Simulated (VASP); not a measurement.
# SiC (F-43m) in VASP: further runs

SiC is run at these levels: PBE; tasks: G0W0 quasiparticle levels.

All numbers are computed with VASP 6.6.1; they aren't measurements. Logs are shortened: lines on timing, memory, paths and dates and some standing lists are left out, and cuts for length are marked.

### 1 The cell of the first run

It takes space group F-43m (No. 216, cubic). The conventional cell has a = 4.358 Å, b = 4.358 Å, c = 4.358 Å, α = 90.00°, β = 90.00°, γ = 90.00°. Si (site symmetry -43m) has 4 C at 1.89 Å within 2.5 Å. C (site symmetry -43m) has 4 Si at 1.89 Å within 2.5 Å.

### 2 G0W0 quasiparticle levels, PBE

POSCAR reads:

```
SiC
1.0
    0.0000000000      2.1790000000      2.1790000000
    2.1790000000      0.0000000000      2.1790000000
    2.1790000000      2.1790000000      0.0000000000
Si C
1 1
Direct
    0.0000000000      0.0000000000      0.0000000000
    0.2500000000      0.2500000000      0.2500000000
```

INCAR.step1 reads:

```
SYSTEM = SiC
PREC     = Accurate       ! precision mode
ENCUT    = 500            ! plane-wave cutoff, eV
EDIFF    = 1E-8           ! SCF threshold, eV
ISMEAR   = 0              ! smearing method
SIGMA    = 0.01           ! smearing width, eV
LREAL    = .FALSE.        ! projectors in reciprocal space
LASPH    = .TRUE.         ! aspherical terms in the spheres
NELM     = 100            ! most SCF steps
ALGO     = Normal         ! electronic algorithm
LWAVE    = .TRUE.         ! write WAVECAR
LCHARG   = .FALSE.        ! write CHGCAR
GGA      = PE             ! functional
```

INCAR.step2 reads:

```
SYSTEM = SiC
PREC     = Accurate       ! precision mode
ENCUT    = 500            ! plane-wave cutoff, eV
EDIFF    = 1E-8           ! SCF threshold, eV
ISMEAR   = 0              ! smearing method
SIGMA    = 0.01           ! smearing width, eV
LREAL    = .FALSE.        ! projectors in reciprocal space
LASPH    = .TRUE.         ! aspherical terms in the spheres
NELM     = 1              ! most SCF steps
ALGO     = Exact          ! electronic algorithm
LWAVE    = .TRUE.         ! write WAVECAR
LCHARG   = .FALSE.        ! write CHGCAR
GGA      = PE             ! functional
NBANDS   = 295            ! bands
LOPTICS  = .TRUE.         ! frequency-dependent dielectric function
ISTART   = 1
```

INCAR.step3 reads:

```
SYSTEM = SiC
PREC     = Accurate       ! precision mode
ENCUT    = 500            ! plane-wave cutoff, eV
EDIFF    = 1E-8           ! SCF threshold, eV
ISMEAR   = 0              ! smearing method
SIGMA    = 0.01           ! smearing width, eV
LREAL    = .FALSE.        ! projectors in reciprocal space
LASPH    = .TRUE.         ! aspherical terms in the spheres
ALGO     = EVGW0          ! electronic algorithm
LWAVE    = .FALSE.        ! write WAVECAR
LCHARG   = .FALSE.        ! write CHGCAR
GGA      = PE             ! functional
NELMGW   = 1            
NBANDS   = 295            ! bands
ENCUTGW  = 200            ! cutoff of the response function
NOMEGA   = 48             ! frequency points
PRECFOCK = Fast         
ISTART   = 1            
NBANDSGW = 12
```

KPOINTS reads:

```
Automatic mesh
0
G
  2 2 2
  0 0 0
```

Potentials or basis: VASP PAW PBE potentials, release 64 (Si_GW, C_GW).

Launch:

```bash
> cat potpaw_PBE.64/Si_GW/POTCAR potpaw_PBE.64/C_GW/POTCAR > POTCAR
> cp INCAR.step1 INCAR
> mpirun -np 1 vasp_std > vasp.out
> cp INCAR.step2 INCAR
> mpirun -np 1 vasp_std > vasp.out
> cp INCAR.step3 INCAR
> mpirun -np 1 vasp_std > vasp.out
```

OUTCAR:

```text
SYSTEM = SiC
   PREC = Accurate
   ENCUT = 500
   EDIFF = 1E-8
   ISMEAR = 0
   LREAL = .FALSE.
   LASPH = .TRUE.
   GGA = PE
   NELMGW = 1
   ENCUTGW = 200
   PRECFOCK = Fast
   ISTART = 1

 ion  position               nearest neighbor table
   1  0.000  0.000  0.000-   2 1.89   2 1.89   2 1.89   2 1.89
   2  0.250  0.250  0.250-   1 1.89   1 1.89   1 1.89   1 1.89

  LATTYP: Found a face centered cubic cell.
 ALAT       =     4.3580000000

  Lattice vectors:

 A1 = (   0.0000000000,   2.1790000000,   2.1790000000)
 A2 = (   2.1790000000,   0.0000000000,   2.1790000000)
 A3 = (   2.1790000000,   2.1790000000,   0.0000000000)

Analysis of symmetry for initial positions (statically):
=====================================================================
 Subroutine PRICEL returns:
 Original cell was already a primitive cell.

 Routine SETGRP: Setting up the symmetry group for a
 face centered cubic supercell.

 Subroutine GETGRP returns: Found 24 space group operations
 (whereof 24 operations were pure point group operations)
 out of a pool of 48 trial point group operations.

The static configuration has the point symmetry T_d .

Analysis of symmetry for dynamics (positions and initial velocities):
=====================================================================
 Subroutine PRICEL returns:
 Original cell was already a primitive cell.

 Routine SETGRP: Setting up the symmetry group for a
 face centered cubic supercell.

 Subroutine GETGRP returns: Found 24 space group operations
 (whereof 24 operations were pure point group operations)
 out of a pool of 48 trial point group operations.

The dynamic configuration has the point symmetry T_d .

 Subroutine INISYM returns: Found 24 space group operations
 (whereof 24 operations are pure point group operations),
 and found     1 'primitive' translations

----------------------------------------------------------------------------------------

                                     Primitive cell

  volume of cell :      20.6920

  direct lattice vectors                    reciprocal lattice vectors
     0.000000000  2.179000000  2.179000000    -0.229463056  0.229463056  0.229463056
     2.179000000  0.000000000  2.179000000     0.229463056 -0.229463056  0.229463056
     2.179000000  2.179000000  0.000000000     0.229463056  0.229463056 -0.229463056

  length of vectors
     3.081571352  3.081571352  3.081571352     0.397441672  0.397441672  0.397441672

  position of ions in fractional coordinates (direct lattice)
     0.000000000  0.000000000  0.000000000
     0.250000000  0.250000000  0.250000000

  ion indices of the primitive-cell ions
   primitive index   ion index
                 1           1
                 2           2

----------------------------------------------------------------------------------------

 KPOINTS: Automatic mesh

Automatic generation of k-mesh.
 Grid dimensions read from file:
 generate k-points for:    2    2    2

 Generating k-lattice:

  Cartesian coordinates                     Fractional coordinates (reciprocal lattice)
    -0.114731528  0.114731528  0.114731528     0.500000000  0.000000000  0.000000000
     0.114731528 -0.114731528  0.114731528     0.000000000  0.500000000  0.000000000
     0.114731528  0.114731528 -0.114731528     0.000000000  0.000000000  0.500000000

  Length of vectors
     0.198720836  0.198720836  0.198720836

  Shift w.r.t. Gamma in fractional coordinates (k-lattice)
     0.000000000  0.000000000  0.000000000

 Subroutine IBZKPT returns following result:
 ===========================================

 Found      3 irreducible k-points:

 Following reciprocal coordinates:
            Coordinates               Weight
  0.000000  0.000000  0.000000      1.000000
  0.500000  0.000000  0.000000      4.000000
  0.500000  0.500000  0.000000      3.000000
   k-points           NKPTS =      3   k-points in BZ     NKDIM =      8   number of bands    NBANDS=    295
   number of dos      NEDOS =    301   number of ions     NIONS =      2
   total plane-waves  NPLWV =  13824
   dimension x,y,z NGX =    24 NGY =   24 NGZ =   24
   dimension x,y,z NGXF=    48 NGYF=   48 NGZF=   48
   ions per type =               1   1
   NGX,Y,Z   is equivalent  to a cutoff of  12.95, 12.95, 12.95 a.u.
   NGXF,Y,Z  is equivalent  to a cutoff of  25.90, 25.90, 25.90 a.u.
 SYSTEM =  SiC
   PREC   = accura    normal or accurate (medium, high low for compatibility)
   ISTART =      1    job   : 0-new  1-cont  2-samecut
   ICHARG =      0    charge: 1-file 2-atom 10-const
   ISPIN  =      1    spin polarized calculation?
   LNONCOLLINEAR =      F non collinear calculations
   LSORBIT =      F    spin-orbit coupling
   LASPH  =      T    aspherical Exc in radial PAW
   ENCUT  =  500.0 eV  36.75 Ry    6.06 a.u.   5.62  5.62  5.62*2*pi/ulx,y,z
   NELM   =     60;   NELMIN=  2; NELMDL=  0     # of ELM steps
   EDIFF  = 0.1E-07   stopping-criterion for ELM
   LREAL  =      F    real-space projection
   EDIFFG = 0.1E-06   stopping-criterion for IOM
   NSW    =      0    number of steps for IOM
   IBRION =     -1    ionic relax: 0-MD 1-quasi-New 2-CG
   NFREE  =      0    steps in history (QN), initial steepest desc. (CG)
   ISIF   =      0    stress and relaxation
   ISYM   =      3    0-nonsym 1-usesym 2-fastsym
   POTIM  = 0.5000    time-step for ionic-motion
   TEBEG  =    0.0;   TEEND  =   0.0 temperature during run
   PSTRESS=    0.0 pullay stress
   NELECT =       8.0000    total number of electrons
   NUPDOWN=      -1.0000    fix difference up-down
   EMIN   =  10.00;   EMAX   =-10.00  energy-range for DOS
   EFERMI =   0.00;   METHOD = LEGACY
   ISMEAR =     0;   SIGMA  =   0.01  broadening in eV -4-tet -1-fermi 0-gaus
   EFERMI_NEDOS =   21; number of points for ismear=-14 and -15
   IALGO  =     38    algorithm
   IMIX   =      4    mixing-type and parameters
     AMIX     =   0.40;   BMIX     =  1.00
     AMIX_MAG =   1.60;   BMIX_MAG =  1.00
  volume/ion in A,a.u.               =      10.35        69.82
  Fermi-wavevector in a.u.,A,eV,Ry     =   1.192626  2.253736 19.352338  1.422357
  Thomas-Fermi vector in A             =   2.328660
   LORBIT       =      0    0 simple, 1 ext, 2 COOP (PROOUT), +10 PAW based schemes
   GGA     = PE    functional components
   LHFCALC =     T    Hartree Fock is set to
   PRECFOCK=fast      Normal, Fast or Accurate (Low or Medium for compatibility)
   ENCUT4O =  -1.0   cutoff for four orbital integrals eV
   NKREDX  =     1    reduce k-point grid by
   NKREDY  =     1    reduce k-point grid by
   NKREDZ  =     1    reduce k-point grid by
   AEXX    =    1.0000 exact exchange contribution
   HFSCREEN=    0.0000 screening length (either q_TF or 0.3 A-1)
   HFSCREENC=   0.0000 screening length for correlation (either q_TF or 0.3 A-1)
   ENCUTFOCK=  -1.0 apply spherical cutoff to Coloumb kernel
   IVDW    =     0    specifies the selected vdW correction
   LEPSILON=     F    determine dielectric tensor
   LRPA    =     F    only Hartree local field effects (RPA)
   LRPAFORCE           =     F    calculate RPA forces
   ENCUTGW             = 200.0    cutoff for response function in eV
   ENCUTGWSOFT         = 160.0    soft cutoff for Coulomb kernel in GW response function in eV
   ENCUTLF             =  -1.0    cutoff for local field effects
   NELMGW              =     1    number of iterations in solving QP/BSE equation
   NELMHF              =     1    number of iterations in the inner HF iteration
   NKREDLFX            =     1    NKREDLFY  =   1   NKREDLFZ  =   1
 non-spin polarized calculation
 Gauss-broadening in eV      SIGMA  =   0.01
  energy-cutoff  :      500.00
  volume of cell :       20.69
 maximum number of plane-waves:       544
 NGX is ok and might be reduce to    24
  NGX = 14; NGY = 14; NGZ = 14
   NGX = 11   NGY = 11   NGZ = 11
 maximum number of plane-waves:       138

 QP shifts <psi_nk| G(iteration)W_0 |psi_nk>: iteration 1
 for sc-GW calculations column KS-energies equals QP-energies in previous step
 and V_xc(KS)=  KS-energies - (<T + V_ion + V_H > + <T+V_H+V_ion>^1  + <V_x>^1)

 k-point   1 :       0.0000    0.0000    0.0000
  band No.  KS-energies  QP-energies   sigma(KS)   V_xc(KS)     V^pw_x(r,r')   Z            occupation Imag(sigma)

      1      -7.3380      -8.7588     -14.6861     -12.6184     -21.3543       0.6871       2.0000       0.9740
      2       8.3135       7.5005     -15.8691     -14.8289     -18.8161       0.7815       2.0000       0.0821
      3       8.3135       7.5005     -15.8691     -14.8289     -18.8161       0.7815       2.0000       0.0821
      4       8.3135       7.5005     -15.8691     -14.8289     -18.8161       0.7815       2.0000       0.0821
      5      14.4716      14.6498     -12.8218     -13.0634      -6.3706       0.7379       0.0000      -0.2065
      6      15.1513      15.3780     -11.1495     -11.4411      -5.0772       0.7773       0.0000      -0.1494
      7      15.1513      15.3780     -11.1495     -11.4411      -5.0772       0.7773       0.0000      -0.1494
      8      15.1513      15.3780     -11.1495     -11.4411      -5.0772       0.7773       0.0000      -0.1494
      9      22.3472      22.6886     -10.9673     -11.3701      -4.3303       0.8476       0.0000      -0.2358
     10      22.3472      22.6886     -10.9673     -11.3701      -4.3303       0.8476       0.0000      -0.2358
     11      24.3769      24.2189      -9.7075      -9.5153      -2.5991       0.8217       0.0000      -0.6770
     12      25.1518      25.0477     -10.1588     -10.0281      -2.7489       0.7958       0.0000      -0.7270

 k-point   2 :       0.5000    0.0000    0.0000
  band No.  KS-energies  QP-energies   sigma(KS)   V_xc(KS)     V^pw_x(r,r')   Z            occupation Imag(sigma)

      1      -3.6651      -5.1655     -15.7246     -13.7288     -21.4486       0.7518       2.0000       0.9552
      2      -0.5401      -1.6857     -13.3719     -11.8950     -17.5133       0.7757       2.0000       0.2864
      3       7.1998       6.3088     -15.5460     -14.4169     -18.6216       0.7891       2.0000       0.0837
      4       7.1998       6.3088     -15.5460     -14.4169     -18.6216       0.7891       2.0000       0.0837
      5      13.4657      13.5725     -12.0024     -12.1365      -5.9560       0.7966       0.0000      -0.1451
      6      15.0726      15.1985     -10.7865     -10.9435      -4.7408       0.8024       0.0000      -0.1724
      7      15.0726      15.1985     -10.7865     -10.9435      -4.7408       0.8024       0.0000      -0.1724
      8      18.1838      18.0792     -11.5278     -11.3930      -4.6597       0.7758       0.0000      -0.3246
      9      24.3522      24.4997     -11.3076     -11.4937      -4.0658       0.7924       0.0000      -0.5790
     10      25.1414      25.5003     -11.0094     -11.4696      -3.5104       0.7797       0.0000      -0.7385
     11      25.1414      25.5003     -11.0094     -11.4696      -3.5104       0.7797       0.0000      -0.7385
     12      28.2771      28.6942     -11.6621     -12.1846      -4.3722       0.7984       0.0000      -0.5650

 k-point   3 :       0.5000    0.5000    0.0000
  band No.  KS-energies  QP-energies   sigma(KS)   V_xc(KS)     V^pw_x(r,r')   Z            occupation Imag(sigma)

      1      -2.1456      -3.5604     -15.9737     -14.2374     -21.5509       0.8148       2.0000       1.0675
      2       0.2166      -0.8930     -13.8664     -12.4200     -18.0020       0.7671       2.0000       0.2097
      3       4.9554       3.9577     -14.7284     -13.4480     -18.0643       0.7792       2.0000       0.0974
      4       4.9554       3.9577     -14.7284     -13.4480     -18.0643       0.7792       2.0000       0.0974
      5       9.2508       9.0754     -10.5049     -10.2857      -5.0882       0.8005       0.0000      -0.1109
      6      12.2235      12.1933     -10.6593     -10.6224      -5.0161       0.8178       0.0000      -0.1224
      7      22.1307      22.5028     -12.3360     -12.8135      -4.7278       0.7792       0.0000      -0.5667
      8      22.1307      22.5028     -12.3360     -12.8135      -4.7278       0.7792       0.0000      -0.5667
      9      23.1815      23.7733     -13.4049     -14.1375      -6.0009       0.8079       0.0000      -0.5227
     10      27.8744      28.2387     -10.6254     -11.0979      -2.8467       0.7710       0.0000      -0.8289
     11      30.1164      30.6327     -12.1311     -12.7827      -4.6705       0.7923       0.0000      -0.5428
     12      30.1164      30.6327     -12.1311     -12.7827      -4.6705       0.7923       0.0000      -0.5428
```

Run time: 29 s. Hardware: 1 thread of Intel Xeon 8259CL, shared host; peak memory 0.17 GiB.

What came out:

```yaml
Band_gap_on_the_k_mesh_mean-field_level: 0.94 eV, indirect (least direct gap 4.30 eV)
Quasiparticle_gap: 1.57 eV
Least_direct_quasiparticle_gap: 5.12 eV
```

Mean-field levels at points of the mesh, in eV from the valence-band top:
```csv
k point,band 2,band 3,band 4,band 5,band 6,band 7
"(0.00, 0.00, 0.00)",0.00,0.00,0.00,6.16,6.84,6.84
"(0.50, 0.00, 0.00)",-8.85,-1.11,-1.11,5.15,6.76,6.76
"(0.50, 0.50, 0.00)",-8.10,-3.36,-3.36,0.94,3.91,13.82
```

Caveat: the k points lie up to 1.25 Å⁻¹ apart; screening cutoff and mesh are small and nothing is extrapolated, so the quasiparticle values aren't converged. A k mesh can miss the band edges.

(Part 1 of 2 ends here.)

A second look at the settings:

The output of one of the VASP runs behind these results (SiC, GW on PBE, 2×2×2 mesh) holds a warning:

```
Automatic setting of frequency mesh for GW failed. Frequency mesh
properly not suitable for determining QP energies. Consider
increasing number of kpoints.
```

The frequency grid, with NOMEGA = 48 and OMEGAMAX left to VASP, is too coarse for a Kohn–Sham gap of 0.94 eV. The warning speaks of k-points, but it appears when OMEGAMAX/NOMEGA is more than about half the Kohn–Sham gap, and a denser frequency grid ends it on the same k mesh.

So the calculation was run again with these lines in the INCAR, all else as before:

```
NOMEGA = 96
OMEGAMAX = 30
```

The warning no longer appears. A third run, with NOMEGA = 192, tests whether that is enough.

|  | first run | second run | third run |
| --- | --- | --- | --- |
| quasiparticle gap (eV) | 1.57 | 1.58 | 1.65 |
| least direct quasiparticle gap (eV) | 5.12 | 5.09 | 5.12 |

The gap is not yet settled: the two finer grids differ by 0.07 eV. VASP's default broadening (CSHIFT) shrinks with the grid's spacing, so finer grids also sharpen the poles, and the three values, 1.57 to 1.65 eV, show the uncertainty from this source. The k mesh, the bands and the response cutoff are unchanged, so this says nothing about their convergence.

All runs used VASP 6.6.1, the later ones in a build with local bug fixes that don't change this comparison. The second took 16 s on one core of an Intel Xeon Platinum 8259CL, on a shared host.
